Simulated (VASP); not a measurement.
# Nd (P6_3/mmc) in VASP: relaxation of cell and atoms with PBEsol

Aim: the relaxation of cell and atoms of Nd with PBEsol.

Everything below comes from runs of VASP 6.6.1. Logs are shortened: lines on timing, memory, paths and dates and some standing lists are left out, and cuts for length are marked.

### Step 1. The cell of the first run

The structure is hexagonal, space group P6_3/mmc (No. 194). Conventional cell: a = 3.660 Å, b = 3.660 Å, c = 5.907 Å, α = 90.00°, β = 90.00°, γ = 120.00°. Within 4.8 Å of Nd (site symmetry -6m2) lie 12 Nd at 3.63 to 3.66 Å.

### Step 2. Relaxation of cell and atoms, PBEsol

INCAR reads:

```
SYSTEM = Nd
  ALGO = Normal
  EDIFF = 1E-7
  EDIFFG = -0.005
  ENCUT = 600
  GGA = PS
  GGA_COMPAT = .FALSE.
  IBRION = 2
  ISIF = 3
  ISMEAR = 1
  LASPH = .TRUE.
  LCHARG = .FALSE.
  LMAXMIX = 6
  LREAL = .FALSE.
  LWAVE = .FALSE.
  NELM = 200
  NELMIN = 4
  NSW = 60
  PREC = Accurate
  SIGMA = 0.1
```

KPOINTS reads:

```
k-points
0
G
  17 17 9
  0 0 0
```

POSCAR reads:

```
Nd
1.0
    3.6600000000      0.0000000000      0.0000000000
   -1.8300000000      3.1696529780      0.0000000000
    0.0000000000      0.0000000000      5.9072400000
Nd
2
Direct
    0.0000000000      0.0000000000      0.0000000000
    0.3333333333      0.6666666667      0.5000000000
```

Potentials or basis: VASP PAW PBE potentials, release 64 (Nd).

The run is started by

```console
$ cat potpaw_PBE.64/Nd/POTCAR > POTCAR
$ mpirun -np 1 vasp_std > vasp.out
```

OUTCAR:

```text
SYSTEM = Nd
   EDIFF = 1E-7
   EDIFFG = -0.005
   ENCUT = 600
   GGA = PS
   IBRION = 2
   ISIF = 3
   ISMEAR = 1
   LASPH = .TRUE.
   LREAL = .FALSE.
   NELM = 200
   NELMIN = 4
   NSW = 60
   PREC = Accurate

 ion  position               nearest neighbor table
   1  0.000  0.000  0.000-
   2  0.333  0.667  0.500-

  LATTYP: Found a hexagonal cell.
 ALAT       =     3.6600000000
 C/A-ratio  =     1.6140000000

  Lattice vectors:

 A1 = (   3.6600000000,   0.0000000000,   0.0000000000)
 A2 = (  -1.8300000000,   3.1696529780,   0.0000000000)
 A3 = (   0.0000000000,   0.0000000000,   5.9072400000)

Analysis of symmetry for initial positions (statically):
=====================================================================
 Subroutine PRICEL returns:
 Original cell was already a primitive cell.

 Routine SETGRP: Setting up the symmetry group for a
 hexagonal supercell.

 Subroutine GETGRP returns: Found 24 space group operations
 (whereof 12 operations were pure point group operations)
 out of a pool of 24 trial point group operations.

The static configuration has the point symmetry D_3h.
 The point group associated with its full space group is D_6h.

Analysis of symmetry for dynamics (positions and initial velocities):
=====================================================================
 Subroutine PRICEL returns:
 Original cell was already a primitive cell.

 Routine SETGRP: Setting up the symmetry group for a
 hexagonal supercell.

 Subroutine GETGRP returns: Found 24 space group operations
 (whereof 12 operations were pure point group operations)
 out of a pool of 24 trial point group operations.

The dynamic configuration has the point symmetry D_3h.
 The point group associated with its full space group is D_6h.

 Subroutine INISYM returns: Found 24 space group operations
 (whereof 12 operations are pure point group operations),
 and found     1 'primitive' translations

----------------------------------------------------------------------------------------

                                     Primitive cell

  volume of cell :      68.5295

  direct lattice vectors                    reciprocal lattice vectors
     3.660000000  0.000000000  0.000000000     0.273224044  0.157745975  0.000000000
    -1.830000000  3.169652978  0.000000000     0.000000000  0.315491950  0.000000000
     0.000000000  0.000000000  5.907240000     0.000000000  0.000000000  0.169283794

  length of vectors
     3.660000000  3.660000000  5.907240000     0.315491950  0.315491950  0.169283794

  position of ions in fractional coordinates (direct lattice)
     0.000000000  0.000000000  0.000000000
     0.333333333  0.666666667  0.500000000

  ion indices of the primitive-cell ions
   primitive index   ion index
                 1           1
                 2           2

----------------------------------------------------------------------------------------

 KPOINTS: k-points

Automatic generation of k-mesh.
 Grid dimensions read from file:
 generate k-points for:   17   17    9

 Generating k-lattice:

  Cartesian coordinates                     Fractional coordinates (reciprocal lattice)
     0.016072003  0.009279175  0.000000000     0.058823529  0.000000000  0.000000000
     0.000000000  0.018558350  0.000000000     0.000000000  0.058823529  0.000000000
     0.000000000  0.000000000  0.018809310     0.000000000  0.000000000  0.111111111

  Length of vectors
     0.018558350  0.018558350  0.018809310

  Shift w.r.t. Gamma in fractional coordinates (k-lattice)
     0.000000000  0.000000000  0.000000000

 Subroutine IBZKPT returns following result:
 ===========================================

 Found    165 irreducible k-points:

 Following reciprocal coordinates:
            Coordinates               Weight
  0.000000  0.000000  0.000000      1.000000
  0.058824  0.000000  0.000000      6.000000
  0.117647 -0.000000  0.000000      6.000000
  0.176471  0.000000  0.000000      6.000000
  0.235294 -0.000000  0.000000      6.000000
  0.294118  0.000000  0.000000      6.000000
[... 16 lines left out ...]
  0.411765  0.117647  0.000000     12.000000
  0.176471  0.176471  0.000000      6.000000
 [... further k-points ...]
   k-points           NKPTS =    165   k-points in BZ     NKDIM =    165   number of bands    NBANDS=     18
   number of dos      NEDOS =    301   number of ions     NIONS =      2
   total plane-waves  NPLWV =  43200
   dimension x,y,z NGX =    30 NGY =   30 NGZ =   48
   dimension x,y,z NGXF=    60 NGYF=   60 NGZF=   96
   ions per type =               2
   NGX,Y,Z   is equivalent  to a cutoff of  13.63, 13.63, 13.51 a.u.
   NGXF,Y,Z  is equivalent  to a cutoff of  27.25, 27.25, 27.02 a.u.
 SYSTEM =  Nd
   PREC   = accura    normal or accurate (medium, high low for compatibility)
   ISTART =      0    job   : 0-new  1-cont  2-samecut
   ICHARG =      2    charge: 1-file 2-atom 10-const
   ISPIN  =      1    spin polarized calculation?
   LNONCOLLINEAR =      F non collinear calculations
   LSORBIT =      F    spin-orbit coupling
   LASPH  =      T    aspherical Exc in radial PAW
   ENCUT  =  600.0 eV  44.10 Ry    6.64 a.u.   7.31  7.31 11.80*2*pi/ulx,y,z
   NELM   =    200;   NELMIN=  4; NELMDL= -5     # of ELM steps
   EDIFF  = 0.1E-06   stopping-criterion for ELM
   LREAL  =      F    real-space projection
   EDIFFG = -.5E-02   stopping-criterion for IOM
   NSW    =     60    number of steps for IOM
   IBRION =      2    ionic relax: 0-MD 1-quasi-New 2-CG
   NFREE  =      1    steps in history (QN), initial steepest desc. (CG)
   ISIF   =      3    stress and relaxation
   ISYM   =      2    0-nonsym 1-usesym 2-fastsym
   POTIM  = 0.5000    time-step for ionic-motion
   TEBEG  =    0.0;   TEEND  =   0.0 temperature during run
   PSTRESS=    0.0 pullay stress
   NELECT =      28.0000    total number of electrons
   NUPDOWN=      -1.0000    fix difference up-down
   EMIN   =  10.00;   EMAX   =-10.00  energy-range for DOS
   EFERMI =   0.00;   METHOD = LEGACY
   ISMEAR =     1;   SIGMA  =   0.10  broadening in eV -4-tet -1-fermi 0-gaus
   EFERMI_NEDOS =   21; number of points for ismear=-14 and -15
   IALGO  =     38    algorithm
   IMIX   =      4    mixing-type and parameters
     AMIX     =   0.40;   BMIX     =  1.00
     AMIX_MAG =   1.60;   BMIX_MAG =  1.00
  volume/ion in A,a.u.               =      34.26       231.23
  Fermi-wavevector in a.u.,A,eV,Ry     =   1.214791  2.295623 20.078364  1.475718
  Thomas-Fermi vector in A             =   2.350200
   LORBIT       =      0    0 simple, 1 ext, 2 COOP (PROOUT), +10 PAW based schemes
   GGA     = PS    functional components
   LHFCALC =     F    Hartree Fock is set to
   AEXX    =    0.0000 exact exchange contribution
   IVDW    =     0    specifies the selected vdW correction
   LEPSILON=     F    determine dielectric tensor
   LRPA    =     F    only Hartree local field effects (RPA)
 conjugate gradient relaxation of ions
 non-spin polarized calculation
 Methfessel and Paxton  Order N= 1 SIGMA  =   0.10
  energy-cutoff  :      600.00
  volume of cell :       68.53
 maximum number of plane-waves:      2328
 NGX is ok and might be reduce to    30
   NGX = 15   NGY = 15   NGZ = 23

--------------------------------------- Ionic step        1  -------------------------------------------

 number of electron      27.9999998 magnetization

 Free energy of the ion-electron system (eV)
  ---------------------------------------------------
  ext. energy  EPLUGINS =         0.00000000
  ---------------------------------------------------
  free energy    TOTEN  =       -10.14026208 eV

  energy without entropy =      -10.11171995  energy(sigma->0) =      -10.13074803

------------------------ aborting loop EDIFF was not reached (unconverged)  ----------------------------

  FORCE on cell =-STRESS in cart. coord.  units (eV):
  Direction    XX          YY          ZZ          XY          YZ          ZX
  --------------------------------------------------------------------------------------
  -------------------------------------------------------------------------------------
  Total       -3.9552563     -3.9552563     -3.6061912      0.0000000      0.0000000      0.0000000
  in kB      -92.4714780    -92.4714780    -84.3105483      0.0000000      0.0000000      0.0000000
  external PRESSURE =     -89.7511681 kB  Pullay stress =       0.0000000 kB
[... 89 lines left out ...]
  FREE ENERGIE OF THE ION-ELECTRON SYSTEM (eV)
  ---------------------------------------------------
  free  energy   TOTEN  =       -11.4512156181 eV

  energy  without entropy=      -11.4478952923  energy(sigma->0) =      -11.45010884

[... ionic steps 4 to 24 ...]

--------------------------------------- Ionic step       25  -------------------------------------------

 number of electron      28.0000000 magnetization

------------------------ aborting loop because EDIFF is reached ----------------------------------------
[... 67 lines left out ...]
--------------------------------------- Ionic step       27  -------------------------------------------

 number of electron      28.0000000 magnetization

 Free energy of the ion-electron system (eV)
  ---------------------------------------------------
  ext. energy  EPLUGINS =         0.00000000
  ---------------------------------------------------
  free energy    TOTEN  =       -11.77787997 eV

  energy without entropy =      -11.77869824  energy(sigma->0) =      -11.77815273

 E-fermi :   8.8482     XC(G=0): -13.0032

 val. band max:        8.8477786462   @ k =   0.2353   0.2353   0.1111
 cond. band min:       8.8489074071   @ k =   0.4706  -0.0000   0.3333
 fundamental gap:      0.0011287609
 Fermi energy:         8.8482244229

 k-point     1 :       0.0000    0.0000    0.0000
  band No.  band energies     occupation
      1     -29.1576      2.00000
      2     -28.8332      2.00000
      3     -11.2935      2.00000
      4      -8.6784      2.00000
      5      -5.7507      2.00000
      6      -5.7507      2.00000
[... 481 lines left out ...]
      5      -9.9200      2.00000
      6      -8.0746      2.00000
[... 10 lines left out ...]
     17       9.0304     -0.02720
     18       9.0384     -0.02166

 [... further k-points ...]

------------------------ aborting loop because EDIFF is reached ----------------------------------------

  FORCE on cell =-STRESS in cart. coord.  units (eV):
  Direction    XX          YY          ZZ          XY          YZ          ZX
  --------------------------------------------------------------------------------------
  -------------------------------------------------------------------------------------
  Total        0.0026632      0.0026632     -0.0008805     -0.0000000     -0.0000000      0.0000000
  in kB        0.1117478      0.1117478     -0.0369469     -0.0000000     -0.0000000      0.0000000
  external PRESSURE =       0.0621829 kB  Pullay stress =       0.0000000 kB
[... 17 lines left out ...]
  FREE ENERGIE OF THE ION-ELECTRON SYSTEM (eV)
  ---------------------------------------------------
  free  energy   TOTEN  =       -11.7778799749 eV

  energy  without entropy=      -11.7786982446  energy(sigma->0) =      -11.77815273

 reached required accuracy - stopping structural energy minimisation
```

Wall time 85 min (1 thread of Intel Xeon 6975P-C (Granite Rapids), shared host); peak memory 0.45 GiB.

What came out:

```
Free energy                           : -11.7779 eV
Relaxed volume                        : 19.09 Å³/atom
Relaxed cell                          : a = 2.721 Å, b = 2.721 Å, c = 5.955 Å, α = 90.00°, β = 90.00°, γ = 120.00°
Space group after relaxing (to 0.1 Å) : P6_3/mmc (No. 194)
Energy gained by relaxing             : 818.8 meV/atom
Ionic steps                           : 27
Pressure after relaxing               : 0.0 GPa
Band gap on the k mesh                : zero (bands 14 and 15 overlap by 0.33 eV)
```

The path:
```csv
step,energy change (eV),largest force (eV/Å),pressure (GPa),volume (Å³)
1,0.0000,0.0000,-8.98,68.53
2,-0.9305,0.0000,-7.59,51.20
3,-1.3110,0.0000,-2.55,40.82
4,-1.3222,0.0000,2.72,37.12
5,-1.3320,0.0000,-0.06,38.75
6,-1.4590,0.0000,0.84,37.44
7,-1.5419,0.0000,9.57,34.79
8,-1.5454,0.0000,5.19,35.60
9,-1.5507,0.0000,7.13,35.19
10,-1.6165,0.0000,4.16,36.48
11,-1.6292,0.0000,2.92,37.18
12,-1.6156,0.0000,1.51,38.57
13,-1.6314,0.0000,2.42,37.56
14,-1.6372,0.0000,-0.16,38.21
15,-1.6375,0.0000,0.17,38.10
16,-1.6375,0.0000,0.02,38.11
17,-1.6375,0.0000,0.09,38.12
18,-1.6376,0.0000,0.27,38.14
19,-1.6376,0.0000,0.10,38.15
20,-1.6376,0.0000,0.19,38.16
21,-1.6376,0.0000,-0.03,38.16
22,-1.6376,0.0000,0.10,38.16
23,-1.6376,0.0000,0.13,38.16
24,-1.6376,0.0000,0.18,38.16
25,-1.6376,0.0000,0.16,38.16
26,-1.6376,0.0000,0.15,38.17
27,-1.6376,0.0000,0.01,38.18
```

Final structure:
```
Nd
1.0
     2.72111    0.00000    0.00000
    -1.36056    2.35655    0.00000
     0.00000    0.00000    5.95459
Nd
2
Direct
  0.00000 0.00000 0.00000
  0.33333 0.66667 0.50000
```

Levels at points of the mesh, in eV from the Fermi level:
| k point | band 12 | band 13 | band 14 | band 15 | band 16 | band 17 |
| --- | --- | --- | --- | --- | --- | --- |
| (0.00, 0.00, 0.00) | -0.28 | -0.08 | 0.03 | 0.20 | 0.20 | 0.29 |

Caveat: the electronic state changed during the relaxation; the volume moved by over 15 % at a fixed basis, so the end points are rough; the PAW data sets were made with another functional, which shifts forces and pressure a little; spin-orbit coupling is left out, which moves the levels of the heavy elements; semilocal functionals describe open f shells poorly, which spoils levels, moments and volumes. Spin polarisation is off, so any magnetic state and its effect on volume and gap are missing.

Follow-up:

There is a warning in the output of the VASP run above:

```
Your highest band is occupied at some k-points! Unless you are
performing a calculation for an insulator or semiconductor, without
unoccupied bands, you have included TOO FEW BANDS!! Please increase
the parameter NBANDS in file INCAR to ensure that the highest band
is unoccupied at all k-points. It is always recommended to include
a few unoccupied bands to accelerate the convergence of
molecular-dynamics runs (even for insulators or semiconductors),
since the presence of unoccupied bands improves wavefunction
prediction and helps to suppress 'band-crossings'.
```

With 18 bands the highest one wasn't always empty. A run without an empty band can't tell whether further states should be occupied, and if they should, its results are off.

So the calculation was run again with this line in the INCAR, all else as before:

```
NBANDS = 26
```

The warning no longer appears.

|  | first run | second run |
| --- | --- | --- |
| energy per atom, σ → 0 (eV) | -5.8891 | -5.8891 |
| relaxed volume per atom (Å³) | 19.09 | 19.11 |
| relaxed length of the first cell vector (Å) | 2.721 | 2.721 |
| relaxed length of the third cell vector (Å) | 5.955 | 5.960 |

Here the values hardly move, which could only be known by checking.

Both runs used VASP 6.6.1, the later one in a build with local bug fixes. The second took 48 min on one core of an Intel Xeon 6975P-C, on a shared host.
